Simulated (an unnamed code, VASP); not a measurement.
# SiTe2: VASP beside the unnamed code, part 2 of 2

One calculation is typed for both programs; each brings its own data sets. How far apart do they land? The cell is taken from a series of runs on this material, whose earlier steps may have relaxed, scaled, displaced or heated it; both programs get it as it stands.

VASP 6.6.1 and the unnamed code.

So far: Set-up; the unnamed code: zone-centre phonons, PBE.

## 3. VASP: zone-centre phonons, PBE

Level of this step: PBE; plane waves and PAW (Si, Te) (VASP).

The same cell, functional, mesh and smearing now go to VASP, with its own data sets.

Lines of VASP's logs that name or quote its potential files are left out.

The input, INCAR:

```
SYSTEM = SiTe2
PREC = Accurate
ENCUT = 500
EDIFF = 1E-08
NELM = 120
ISMEAR = 1
SIGMA = 0.2
LREAL = .FALSE.
ALGO = Normal
GGA = PE
NBANDS = 14
LORBIT = 11
LWAVE = .FALSE.
LCHARG = .FALSE.
ISIF = 2
LDIPOL = .TRUE.
IDIPOL = 3
DIPOL = 0.5 0.5 0.323
LVHAR = .TRUE.
IBRION = 8
LASPH = .TRUE.
GGA_COMPAT = .FALSE.
NELMDL = -8
KPAR = 2
```

The input, POSCAR:

```
SiTe2
1.0
    3.7569433020      0.0000000000      0.0000000000
   -1.8784716510      3.0986746096      0.0000000000
    0.0000000000      0.0000000000     31.0000000000
Si Te
1 2
Direct
    0.3297104574      0.6594209148      0.3225806452
    0.6684781046      0.3369562093      0.3831298234
    0.6684781046      0.3369562093      0.2620314670
```

The input, KPOINTS:

```
Automatic mesh
0
Gamma
15 15 1
0 0 0
```

The projector-augmented-wave data sets are Si and Te (PBE family, release 64).

Launch:

```console
$ mpirun -np 2 vasp_std
```

Numbers of over 12 decimals in the logs are rounded to 6 here.

The program printed:

```text
[banner, memory and clock lines left out]
running    2 mpi-ranks, on    1 nodes
 distrk:  each k-point on    1 cores,    2 groups
 distr:  one band on    1 cores,    1 groups

 POSCAR found type information on POSCAR SiTe
 POSCAR found :  2 types and       3 ions
 LDA part: xc-table for (Slater+PW92), standard interpolation
 POSCAR, INCAR and KPOINTS ok, starting setup
 FFT: planning ... GRIDC
 FFT: planning ... GRID_SOFT
 FFT: planning ... GRID
 WAVECAR not read
 entering main loop
       N       E                     dE             d eps       ncg     rms          rms(c)
DAV:   1     0.100381164007E+03    0.10038E+03   -0.42404E+03  1792   0.732E+02
DAV:   2    -0.123260589441E+01   -0.10161E+03   -0.94372E+02  3002   0.122E+02
DAV:   3    -0.105948667555E+02   -0.93623E+01   -0.92388E+01  2416   0.461E+01
DAV:   4    -0.108503935851E+02   -0.25553E+00   -0.25509E+00  2376   0.956E+00
DAV:   5    -0.108599584120E+02   -0.95648E-02   -0.95646E-02  2918   0.197E+00
DAV:   6    -0.108600687877E+02   -0.11038E-03   -0.11038E-03  2508   0.174E-01
DAV:   7    -0.108600731107E+02   -0.43230E-05   -0.43229E-05  2930   0.328E-02
DAV:   8    -0.108600731857E+02   -0.75011E-07   -0.74884E-07  2514   0.339E-03    0.795E+00
DAV:   9    -0.107970159183E+02    0.63057E-01   -0.73008E-02  2254   0.194E+00    0.442E+00
DAV:  10    -0.107863043501E+02    0.10712E-01   -0.46049E-02  2416   0.124E+00    0.533E-01
DAV:  11    -0.107861736595E+02    0.13069E-03   -0.43230E-03  2394   0.413E-01    0.301E-01
DAV:  12    -0.107860384804E+02    0.13518E-03   -0.47406E-04  2722   0.132E-01    0.133E-01
DAV:  13    -0.107859206268E+02    0.11785E-03   -0.20137E-04  2440   0.771E-02    0.361E-02
DAV:  14    -0.107859396578E+02   -0.19031E-04   -0.20096E-05  2182   0.264E-02    0.163E-02
[...]
DAV:  21    -0.107861846626E+02   -0.48976E-05   -0.88185E-08  2230   0.817E-04    0.252E-04
DAV:  22    -0.107861861262E+02   -0.14636E-05   -0.17075E-08  2228   0.354E-04    0.993E-05
DAV:  23    -0.107861873904E+02   -0.12642E-05   -0.19877E-08  2142   0.368E-04    0.120E-04
DAV:  24    -0.107861879169E+02   -0.52651E-06   -0.38399E-09  1916   0.180E-04    0.318E-05
DAV:  25    -0.107861880888E+02   -0.17194E-06   -0.11136E-10  1710   0.782E-05    0.524E-05
DAV:  26    -0.107861881923E+02   -0.10343E-06    0.12117E-10  1444   0.625E-05    0.214E-05
DAV:  27    -0.107861882041E+02   -0.11844E-07    0.59086E-10  1676   0.231E-05    0.104E-05
DAV:  28    -0.107861882118E+02   -0.76685E-08    0.62322E-10  1438   0.156E-05
   1 F= -.10786188E+02 E0= -.10788131E+02  d E =0.582943E-02
 Linear response reoptimize wavefunctions to high precision
DAV:   1    -0.107861882135E+02   -0.17156E-08    0.64042E-10  1592   0.852E-06
DAV:   2    -0.107861882135E+02    0.54570E-11    0.64223E-10  1616   0.364E-06
 Linear response DOF=           6
 Linear response progress:
  Degree of freedom:   1/  6
       N       E                     dE             d eps       ncg     rms          rms(c)
RMM:   1    -0.168090869356E-01   -0.16809E-01    0.61544E-03  7404   0.740E-01
RMM:   2    -0.150831803163E-01    0.17259E-02   -0.10948E-03  5042   0.182E-01    0.649E-02
RMM:   3    -0.150625293435E-01    0.20651E-04   -0.44569E-05  5040   0.421E-02    0.374E-02
RMM:   4    -0.150535887549E-01    0.89406E-05   -0.12370E-05  5078   0.232E-02    0.425E-03
RMM:   5    -0.150487262153E-01    0.48625E-05   -0.64090E-07  5396   0.582E-03    0.170E-03
RMM:   6    -0.150448857514E-01    0.38405E-05   -0.50253E-08  5450   0.148E-03    0.432E-04
RMM:   7    -0.150452529974E-01   -0.36725E-06   -0.98356E-09  5467   0.520E-04    0.125E-04
RMM:   8    -0.150456831031E-01   -0.43011E-06   -0.91147E-09  5590   0.168E-04    0.264E-05
RMM:   9    -0.150455725997E-01    0.11050E-06   -0.53713E-10  5641   0.598E-05    0.110E-05
RMM:  10    -0.150455339033E-01    0.38696E-07    0.61961E-09  5761   0.183E-05    0.333E-06
RMM:  11    -0.150455368531E-01   -0.29497E-08   -0.64900E-10  5469   0.901E-06    0.877E-07
 first order change of Fermi-energy   0.68576E-04
 force on displaced ion       1 direction 1 :  -2.221   0.004   0.000
 Linear response progress:
  Degree of freedom:   2/  6
       N       E                     dE             d eps       ncg     rms          rms(c)
RMM:   1    -0.164118879200E-01   -0.16412E-01    0.33459E-03  4160   0.724E-01
RMM:   2    -0.146643569651E-01    0.17475E-02   -0.10707E-03  2832   0.179E-01    0.628E-02
RMM:   3    -0.146445290890E-01    0.19828E-04   -0.46581E-05  2851   0.421E-02    0.359E-02
RMM:   4    -0.146387920823E-01    0.57370E-05   -0.14554E-05  2946   0.240E-02    0.436E-03
RMM:   5    -0.146315428585E-01    0.72492E-05   -0.88634E-07  3100   0.621E-03    0.174E-03
RMM:   6    -0.146272229591E-01    0.43199E-05   -0.73000E-08  3089   0.151E-03    0.520E-04
RMM:   7    -0.146273447803E-01   -0.12182E-06   -0.82101E-09  3108   0.547E-04    0.136E-04
RMM:   8    -0.146278764419E-01   -0.53166E-06   -0.21175E-09  3139   0.185E-04    0.376E-05
RMM:   9    -0.146277667442E-01    0.10970E-06    0.81099E-10  3198   0.741E-05    0.171E-05
RMM:  10    -0.146277086547E-01    0.58089E-07    0.79177E-10  3251   0.316E-05    0.829E-06
RMM:  11    -0.146277334550E-01   -0.24800E-07   -0.18509E-09  3201   0.385E-05    0.376E-06
RMM:  12    -0.146277320806E-01    0.13744E-08   -0.27295E-09  3381   0.180E-05    0.230E-06
[...]
RMM:   5    -0.291034217195E-01   -0.45224E-04   -0.33458E-04  3040   0.684E-02    0.267E-02
RMM:   6    -0.291112358317E-01   -0.78141E-05   -0.85733E-06  3098   0.165E-02    0.154E-02
RMM:   7    -0.291561709097E-01   -0.44935E-04   -0.89756E-06  3256   0.124E-02    0.331E-03
[... 3 lines left out ...]
RMM:  11    -0.291822820629E-01   -0.41356E-05   -0.38127E-07  3253   0.155E-03    0.197E-04
RMM:  12    -0.291846861553E-01   -0.24041E-05   -0.31317E-07  3367   0.122E-03    0.139E-04
RMM:  13    -0.291844894013E-01    0.19675E-06   -0.11434E-07  3437   0.524E-04    0.101E-04
RMM:  14    -0.291838608374E-01    0.62856E-06   -0.14578E-07  3385   0.416E-04    0.349E-05
RMM:  15    -0.291832329311E-01    0.62791E-06    0.30687E-08  3432   0.200E-04    0.361E-05
RMM:  16    -0.291828149046E-01    0.41803E-06    0.42512E-08  3406   0.932E-05    0.185E-05
RMM:  17    -0.291825406230E-01    0.27428E-06    0.30185E-08  3358   0.466E-05    0.292E-06
RMM:  18    -0.291825056792E-01    0.34944E-07    0.10440E-08  3183   0.148E-05    0.225E-06
RMM:  19    -0.291824964991E-01    0.91801E-08    0.16319E-09  3012   0.849E-06    0.154E-06
 first order change of Fermi-energy  -0.15947E-01
 force on displaced ion       1 direction 3 :  -0.000   0.001   2.665
 Linear response progress:
  Degree of freedom:   4/  6
       N       E                     dE             d eps       ncg     rms          rms(c)
RMM:   1    -0.393796495255E-01   -0.39380E-01    0.32185E-02  7445   0.991E-01
RMM:   2    -0.390455749340E-01    0.33407E-03   -0.17707E-03  5094   0.262E-01    0.480E-02
RMM:   3    -0.390745627302E-01   -0.28988E-04   -0.10532E-04  5102   0.609E-02    0.361E-02
RMM:   4    -0.390825888739E-01   -0.80261E-05   -0.10764E-05  5384   0.202E-02    0.199E-02
RMM:   5    -0.390980127887E-01   -0.15424E-04   -0.35664E-06  5208   0.117E-02    0.247E-03
RMM:   6    -0.390949283602E-01    0.30844E-05   -0.15982E-07  5622   0.305E-03    0.118E-03
RMM:   7    -0.390936666418E-01    0.12617E-05   -0.52940E-08  5511   0.935E-04    0.695E-04
RMM:   8    -0.390922357241E-01    0.14309E-05   -0.14502E-08  5531   0.492E-04    0.159E-04
RMM:   9    -0.390926060523E-01   -0.37033E-06   -0.76848E-09  5740   0.154E-04    0.534E-05
RMM:  10    -0.390927685460E-01   -0.16249E-06    0.18271E-10  5740   0.553E-05    0.145E-05
RMM:  11    -0.390927939633E-01   -0.25417E-07    0.12197E-08  5678   0.236E-05    0.333E-06
RMM:  12    -0.390927917090E-01    0.22544E-08   -0.24993E-09  5947   0.725E-06    0.103E-06
 first order change of Fermi-energy   0.34208E-04
 force on displaced ion       2 direction 1 :  -0.956   0.001   0.003
 Linear response progress:
  Degree of freedom:   5/  6
       N       E                     dE             d eps       ncg     rms          rms(c)
RMM:   1    -0.381124796293E-01   -0.38112E-01    0.29049E-02  4237   0.969E-01
RMM:   2    -0.377809145492E-01    0.33157E-03   -0.16841E-03  2881   0.256E-01    0.460E-02
RMM:   3    -0.377995977280E-01   -0.18683E-04   -0.93437E-05  2906   0.592E-02    0.344E-02
RMM:   4    -0.378002137032E-01   -0.61598E-06   -0.58207E-06  3070   0.196E-02    0.201E-02
RMM:   5    -0.378132722841E-01   -0.13059E-04   -0.14281E-05  3216   0.130E-02    0.111E-02
RMM:   6    -0.378017087572E-01    0.11564E-04    0.24297E-06  3191   0.642E-03    0.178E-03
RMM:   7    -0.377973800041E-01    0.43288E-05    0.49780E-07  3148   0.185E-03    0.626E-04
RMM:   8    -0.377953070603E-01    0.20729E-05    0.10448E-07  3193   0.542E-04    0.229E-04
RMM:   9    -0.377952345562E-01    0.72504E-07    0.22836E-08  3235   0.175E-04    0.995E-05
RMM:  10    -0.377954435005E-01   -0.20894E-06   -0.38444E-08  3162   0.802E-05    0.219E-05
RMM:  11    -0.377955027649E-01   -0.59264E-07   -0.47476E-08  3256   0.375E-05    0.936E-06
RMM:  12    -0.377954835768E-01    0.19188E-07    0.14607E-10  3288   0.219E-05    0.621E-06
RMM:  13    -0.377954888872E-01   -0.53104E-08   -0.24015E-08  3283   0.312E-05    0.257E-06
 first order change of Fermi-energy  -0.27878E-01
 force on displaced ion       2 direction 2 :   0.000  -1.008  -0.036
 Linear response progress:
  Degree of freedom:   6/  6
       N       E                     dE             d eps       ncg     rms          rms(c)
RMM:   1    -0.866765639349E-01   -0.86677E-01    0.22897E-01  5166   0.154E+00
RMM:   2    -0.840987848143E-01    0.25778E-02   -0.42235E-03  3060   0.531E-01    0.320E-01
RMM:   3    -0.941913895135E-01   -0.10093E-01   -0.17597E-02  3608   0.378E-01    0.485E-01
[... 15 lines left out ...]
RMM:  19    -0.747176527527E-01    0.23645E-06    0.12469E-08  3311   0.304E-05    0.746E-06
RMM:  20    -0.747175589450E-01    0.93808E-07   -0.30374E-09  3263   0.155E-05    0.538E-06
RMM:  21    -0.747175682529E-01   -0.93079E-08    0.79758E-09  3155   0.120E-05    0.255E-06
 first order change of Fermi-energy   0.18851E+00
 force on displaced ion       2 direction 3 :   0.000  -0.063  -6.292
 Linear response finished
```

OUTCAR, selected parts (step 3):

```text
ion  position               nearest neighbor table
   1  0.330  0.659  0.323-   2 2.82   3 2.82   2 2.84   3 2.84   2 2.84   3 2.84
   2  0.668  0.337  0.383-   1 2.82   1 2.84   1 2.84
   3  0.668  0.337  0.262-   1 2.82   1 2.84   1 2.84

  LATTYP: Found a base centered orthorhombic cell.
 ALAT       =     3.7569433020
 B/A-ratio  =     1.6495721977
 C/A-ratio  =     8.2513888308

 Subroutine GETGRP returns: Found  4 space group operations
 (whereof  2 operations were pure point group operations)

The static configuration has the point symmetry C_1h.
 The point group associated with its full space group is C_2v.

 Found     64 irreducible k-points:

   k-points           NKPTS =     64   k-points in BZ     NKDIM =     64   number of bands    NBANDS=     14

   dimension x,y,z NGX =    28 NGY =   28 NGZ =  240
   dimension x,y,z NGXF=    56 NGYF=   56 NGZF=  480

   ENCUT  =  500.0 eV  36.75 Ry    6.06 a.u.   6.85  6.61 56.52*2*pi/ulx,y,z

   NELECT =      16.0000    total number of electrons

 k-points in reciprocal lattice and weights: Automatic mesh
   0.00000000  0.00000000  0.00000000       0.004
   0.06666667  0.00000000  0.00000000       0.018
   0.13333333 -0.00000000  0.00000000       0.018
   0.20000000 -0.00000000  0.00000000       0.018
   0.26666667 -0.00000000  0.00000000       0.018
   0.33333333 -0.00000000  0.00000000       0.018
   0.40000000  0.00000000  0.00000000       0.018
   0.46666667  0.00000000  0.00000000       0.018
   0.00000000  0.06666667  0.00000000       0.009
[...]
0.00000000  0.46666667  0.00000000       0.009
   0.06666667  0.46666667  0.00000000       0.009

 dipolmoment           0.000000      0.000000     -0.000000 electrons x Angstroem

 average (electrostatic) potential at core
       1 -92.3448       2 -96.8409       3 -96.8409

  Total       -1.4852866     -0.9970727      0.0169336      0.0000000      0.0000000      0.0000000
  in kB       -6.5939938     -4.4265474      0.0751773      0.0000000      0.0000000      0.0000000
  external PRESSURE =      -3.6484546 kB  Pullay stress =       0.0000000 kB

  energy-cutoff  :      500.00
  volume of cell :      360.89
      direct lattice vectors                 reciprocal lattice vectors
     3.756943302  0.000000000  0.000000000     0.266173833  0.161359311  0.000000000
    -1.878471651  3.098674610  0.000000000     0.000000000  0.322718622  0.000000000
     0.000000000  0.000000000 31.000000000     0.000000000  0.000000000  0.032258065

 POSITION                                       TOTAL-FORCE (eV/Angst)
 -----------------------------------------------------------------------------------
     -0.00000      2.04333     10.00000        -0.000000     -0.000336      0.000000
      1.87847      1.04412     11.87702         0.000000      0.000168      0.005740
      1.87847      1.04412      8.12298         0.000000      0.000168     -0.005740
 -----------------------------------------------------------------------------------
    total drift:                                0.000000      0.000005     -0.000005

 Eigenvectors and eigenvalues of the dynamical matrix
 ----------------------------------------------------

   1 f  =    4.670490 THz    29.345554 2PiTHz  155.790774 cm-1    19.315586 meV
             X         Y         Z           dx          dy          dz
     -0.000000  2.043331 10.000000     0.000000    0.948238    0.000000
      1.878472  1.044118 11.877025    -0.000000   -0.221967   -0.033955
      1.878472  1.044118  8.122975    -0.000000   -0.221967    0.033955

   2 f  =    4.631402 THz    29.099955 2PiTHz  154.486929 cm-1    19.153929 meV
             X         Y         Z           dx          dy          dz
     -0.000000  2.043331 10.000000     0.949320   -0.000000    0.000000
      1.878472  1.044118 11.877025    -0.222252    0.000000    0.000000
      1.878472  1.044118  8.122975    -0.222252    0.000000   -0.000000

   3 f  =    4.246427 THz    26.681087 2PiTHz  141.645552 cm-1    17.561802 meV
             X         Y         Z           dx          dy          dz
     -0.000000  2.043331 10.000000     0.000000    0.000000   -0.342936
      1.878472  1.044118 11.877025    -0.000000    0.002396    0.664223
      1.878472  1.044118  8.122975     0.000000   -0.002396    0.664223

   4 f  =    3.397341 THz    21.346121 2PiTHz  113.323087 cm-1    14.050266 meV
             X         Y         Z           dx          dy          dz
     -0.000000  2.043331 10.000000    -0.000000   -0.045500   -0.000000
      1.878472  1.044118 11.877025     0.000000    0.010856   -0.706291
      1.878472  1.044118  8.122975    -0.000000    0.010856    0.706291

   5 f  =    1.307262 THz     8.213767 2PiTHz   43.605556 cm-1     5.406397 meV
             X         Y         Z           dx          dy          dz
     -0.000000  2.043331 10.000000     0.000000   -0.000000    0.000176
      1.878472  1.044118 11.877025    -0.000000   -0.707102    0.002596
      1.878472  1.044118  8.122975     0.000000    0.707102    0.002596

   6 f  =    1.242741 THz     7.808370 2PiTHz   41.453365 cm-1     5.139560 meV
             X         Y         Z           dx          dy          dz
     -0.000000  2.043331 10.000000    -0.000000    0.000000   -0.000000
      1.878472  1.044118 11.877025     0.707107   -0.000000    0.000000
      1.878472  1.044118  8.122975    -0.707107    0.000000   -0.000000

   7 f/i=    0.002699 THz     0.016961 2PiTHz    0.090043 cm-1     0.011164 meV
             X         Y         Z           dx          dy          dz
     -0.000000  2.043331 10.000000     0.314312    0.000000    0.000000
      1.878472  1.044118 11.877025     0.671270    0.000000    0.000000
      1.878472  1.044118  8.122975     0.671270    0.000000   -0.000000

   8 f/i=    0.003039 THz     0.019095 2PiTHz    0.101373 cm-1     0.012569 meV
             X         Y         Z           dx          dy          dz
     -0.000000  2.043331 10.000000    -0.000000    0.314284   -0.000000
      1.878472  1.044118 11.877025    -0.000000    0.671277    0.000195
      1.878472  1.044118  8.122975    -0.000000    0.671277   -0.000195

   9 f/i=    5.356007 THz    33.652785 2PiTHz  178.657168 cm-1    22.150656 meV
             X         Y         Z           dx          dy          dz
     -0.000000  2.043331 10.000000     0.000000    0.000000   -0.939359
      1.878472  1.044118 11.877025     0.000000   -0.001007   -0.242490
      1.878472  1.044118  8.122975     0.000000    0.001007   -0.242490

 ELASTIC MODULI CONTR FROM IONIC RELAXATION (kBar)
 Direction    XX          YY          ZZ          XY          YZ          ZX
 --------------------------------------------------------------------------------
 XX         -20.2011    -22.2377    -61.3857      0.0000     -0.0000      0.0000
 YY         -22.2377    -31.1973    -73.3510      0.0000     -0.0000      0.0000
 ZZ         -61.3857    -73.3510   -191.5020      0.0000     -0.0000      0.0000
 XY           0.0000      0.0000      0.0000     -9.4301     -0.0000     -0.0000
 YZ          -0.0000     -0.0000     -0.0000     -0.0000     -3.0311     -0.0000
 ZX           0.0000      0.0000      0.0000     -0.0000     -0.0000    -59.6323
 --------------------------------------------------------------------------------

 vacuum level on the upper side and lower side of the slab         2.577         2.577
```

Energies printed during the response cycles are not total energies of the cell.

## 4. Comparison

Known differences besides the potentials themselves: the unnamed code cuts the interaction across the vacuum, VASP repeats the sheet with a dipole correction (LDIPOL); the data sets hold 36 valence electrons in the unnamed code (on its PAW soft_1 files) and 16 in VASP; the cutoff is 420 eV in the unnamed code and 500 eV in VASP. Total energies have different zeros and are not compared.

Both answers:

```csv
quantity,unnamed code,VASP,difference
frequency 1 of the sorted lists (cm⁻¹),0.0,-178.7,+178.7
```

That frequency is where the two lists differ most. Here are all the zone-centre modes by rising frequency (cm⁻¹; imaginary ones negative). Three are rigid translations and should lie at zero:

```csv
program,modes
unnamed code,"0.0, 0.0, 0.0, 39.5, 39.8, 112.8, 113.0, 152.8, 154.3"
VASP,"-178.7, -0.1, -0.1, 41.5, 43.6, 113.3, 141.6, 154.5, 155.8"
```

Not compared: the zone-centre modes one by one (VASP has an acoustic mode far from zero). Where the cell holds vacuum, a pressure given here is an average over it and none of the material.

## 5. Outcome

- difference in frequency 1 of the sorted lists (zone-centre phonons, PBE): 179 cm⁻¹

What this shows: The difference in frequency 1 of the sorted lists is 179 cm⁻¹ (zone-centre phonons, PBE). The data sets hold unlike numbers of valence electrons (36 in the unnamed code and 16 in VASP), so part of the differences may come from the potentials. What causes the difference of the zone-centre phonons, PBE pair stays open here. 1 further pair of this series is not shown here. How closely two codes agree says nothing of how well the functional describes the real material.

## Going back: the dipole correction in a response run

The input of VASP's phonon run in step 3 combines linear response (IBRION = 8) with the dipole correction (LDIPOL). VASP doesn't warn of that, but in this version the combination can spoil the modes that move atoms along the normal. The modes show it: a free slab can be moved in any direction at no cost, so three of them must be zero, yet only two lie within 10 cm⁻¹ of zero.

The rerun leaves the dipole correction out. Changes to INCAR:

```diff
-LDIPOL = .TRUE.
-IDIPOL = 3
-DIPOL = 0.5 0.5 0.323
-LVHAR = .TRUE.
-KPAR = 2
+KPAR = 4
```

KPAR shares the k points among the ranks. Before and after:

| run | LDIPOL |
| --- | --- |
| first run | on |
| rerun | off |
| finite displacements | on |

The modes in cm⁻¹, with imaginary ones negative and each column sorted, so that a row need not be the same vibration throughout:

| no. | first run | rerun | finite displacements | unnamed code, unchanged |
| --- | --- | --- | --- | --- |
| 1 | -178.7 | -0.1 | -0.1 | 0.0 |
| 2 | -0.1 | -0.1 | -0.1 | 0.0 |
| 3 | -0.1 | 0.0 | 0.0 | 0.0 |
| 4 | 41.5 | 41.5 | 39.5 | 39.5 |
| 5 | 43.6 | 43.6 | 39.8 | 39.8 |
| 6 | 113.3 | 113.4 | 113.5 | 112.8 |
| 7 | 141.6 | 116.7 | 116.1 | 113.0 |
| 8 | 154.5 | 154.5 | 154.2 | 152.8 |
| 9 | 155.8 | 155.8 | 155.7 | 154.3 |

Finite displacements (IBRION = 6) are an independent check, and do work with the dipole correction. Row by row, the rerun and that check differ by at most 3.9 cm⁻¹. Differences are taken before rounding. The first run was on 2 MPI ranks of Intel Xeon 6975P-C (Granite Rapids), shared host. The new runs used another build of VASP 6.6.1, on 4 MPI ranks of AMD EPYC (Zen 3) in a virtual machine, shared host.

Row by row, the first run and the rerun differ most at no. 1 (-178.7 against -0.1 cm⁻¹) and no. 7 (141.6 against 116.7 cm⁻¹). Row by row, the rerun and the unnamed code differ by at most 3.8 cm⁻¹. These values supersede the first ones. Other numbers and conclusions above still rest on the first settings, and may be off too.

[Lines on the potential files, build, host, timing and source positions are cut from VASP's logs without a mark.]

[Logs are printed without paths, hosts, clocks, repeated set-up lines and the standing remarks that a program may print on its own settings, such as how far it seeks lower states.]

[Hosts, paths, dates, database ids (printed as entryN), source tags and the programs' standing remarks are cut or masked in the printed files.]

[VASP runs that did not converge can be left out without a line of their own.]
